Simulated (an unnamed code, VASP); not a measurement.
## CsEu3 in VASP and in the unnamed code

The input INCAR:

```
PREC     = Accurate       # precision mode
ENCUT    = 520            # plane-wave cutoff, eV
EDIFF    = 1E-6           # SCF threshold, eV
ISMEAR   = -1             # smearing method
SIGMA    = 0.1            # smearing width, eV
LREAL    = False          # projectors in reciprocal space
LASPH    = True           # aspherical terms in the spheres
NELM     = 150            # most SCF steps
ALGO     = Normal         # electronic algorithm
ISIF     = 2              # what is computed and relaxed
LWAVE    = False          # write WAVECAR
LCHARG   = False          # write CHGCAR
ISPIN    = 2              # spin polarisation
MAGMOM   = 0 9.1 9.1 9.1  # initial moments
LORBIT   = 11             # projections on sites
LMAXMIX  = 6              # l up to which the mixer works
GGA      = PE             # functional
NBANDS   = 42             # bands
```

Contents of KPOINTS:

```
Automatic mesh
0
Gamma
  4 4 4
```

Contents of POSCAR:

```
CsEu3
1.0
    0.0000000000      4.9224607635      4.9224607635
    4.9224607635      0.0000000000      4.9224607635
    4.9224607635      4.9224607635      0.0000000000
Cs Eu
1 3
Direct
    0.0000000000      0.0000000000      0.0000000000
    0.2500000000      0.2500000000      0.2500000000
    0.7500000000      0.7500000000      0.7500000000
    0.5000000000      0.5000000000      0.5000000000
```

Input for the unnamed code:

```yaml
crystal:
  lattice:
    - [0.0, 4.922460763517382, 4.922460763517382]
    - [4.922460763517382, 0.0, 4.922460763517382]
    - [4.922460763517382, 4.922460763517382, 0.0]
  atoms:
    - { symbol: Cs, position: [0.0, 0.0, 0.0] }
    - { symbol: Eu, position: [0.25, 0.25, 0.25], spin: 9.1 }
    - { symbol: Eu, position: [0.75, 0.75, 0.75], spin: 9.1 }
    - { symbol: Eu, position: [0.5, 0.5, 0.5], spin: 9.1 }
basis:
  ecutwfc: 421.77648681281397
kpoints:
  mp_grid:
    grid: [4, 4, 4]
hamiltonian:
  xc: pbe
  pseudopotentials:
    kind: paw
magnetization:
  spin_polarized: true
scf:
  occupations:
    method: fermi_dirac
    width: 0.1
output:
  stress: true
```

Alike in both runs: task single point; functional PBE; k mesh 4 × 4 × 4; occupations fermi-dirac, width 0.1 eV; collinear spin.

|  | VASP | unnamed code |
| --- | --- | --- |
| version | VASP 6.6.1 | unnamed code |
| potentials or method | VASP PAW PBE potentials, release 64 (Cs_sv, Eu), cutoff 520 eV | plane waves, PAW |
| valence electrons in the cell | 60 | 60 |

```tsv
	VASP	unnamed code	unnamed code less VASP
pressure (GPa)	-0.9	-0.8	+0.15
net moment per atom (μB)	5.58	5.62	+0.043
size of the moment on the site where the two differ most (μB)	6.73	7.17	+0.441
```

Site moments also hang on the region over which each program counts them. The unnamed code's warnings: given moment on shells.

Neither program's run includes spin-orbit coupling. Noted on VASP's run: too few bands were computed for a metal, which may touch its energy and stress.

Refining the calculation:

There is a warning in the output of the VASP run above:

```
Your highest band is occupied at some k-points! Unless you are
performing a calculation for an insulator or semiconductor, without
unoccupied bands, you have included TOO FEW BANDS!! Please increase
the parameter NBANDS in file INCAR to ensure that the highest band
is unoccupied at all k-points. It is always recommended to include
a few unoccupied bands to accelerate the convergence of
molecular-dynamics runs (even for insulators or semiconductors),
since the presence of unoccupied bands improves wavefunction
prediction and helps to suppress 'band-crossings'.
```

With 42 bands the highest one wasn't always empty. A run without an empty band can't tell whether further states should be occupied, and if they should, its results are off.

The run was repeated with this line in the INCAR, and nothing else changed:

```
NBANDS = 59
```

The warning no longer appears.

|  | first run | second run |
| --- | --- | --- |
| energy per atom, σ → 0 (eV) | -8.4853 | -8.4826 |
| pressure (GPa) | -0.91 | -0.91 |
| size of the cell's net moment (μB) | 22.31 | 22.46 |

With the change the net moment rises by 0.15 μB and the energy per atom rises by 0.0027 eV. As far as this setting goes, the second run's values are the better ones. The other settings and the input cell are as before, and weren't tested.

Both runs used VASP 6.6.1, the later one in a build with local bug fixes that don't change this comparison.

The unnamed-code run was driven by a Python script, started with `python eos.py`.
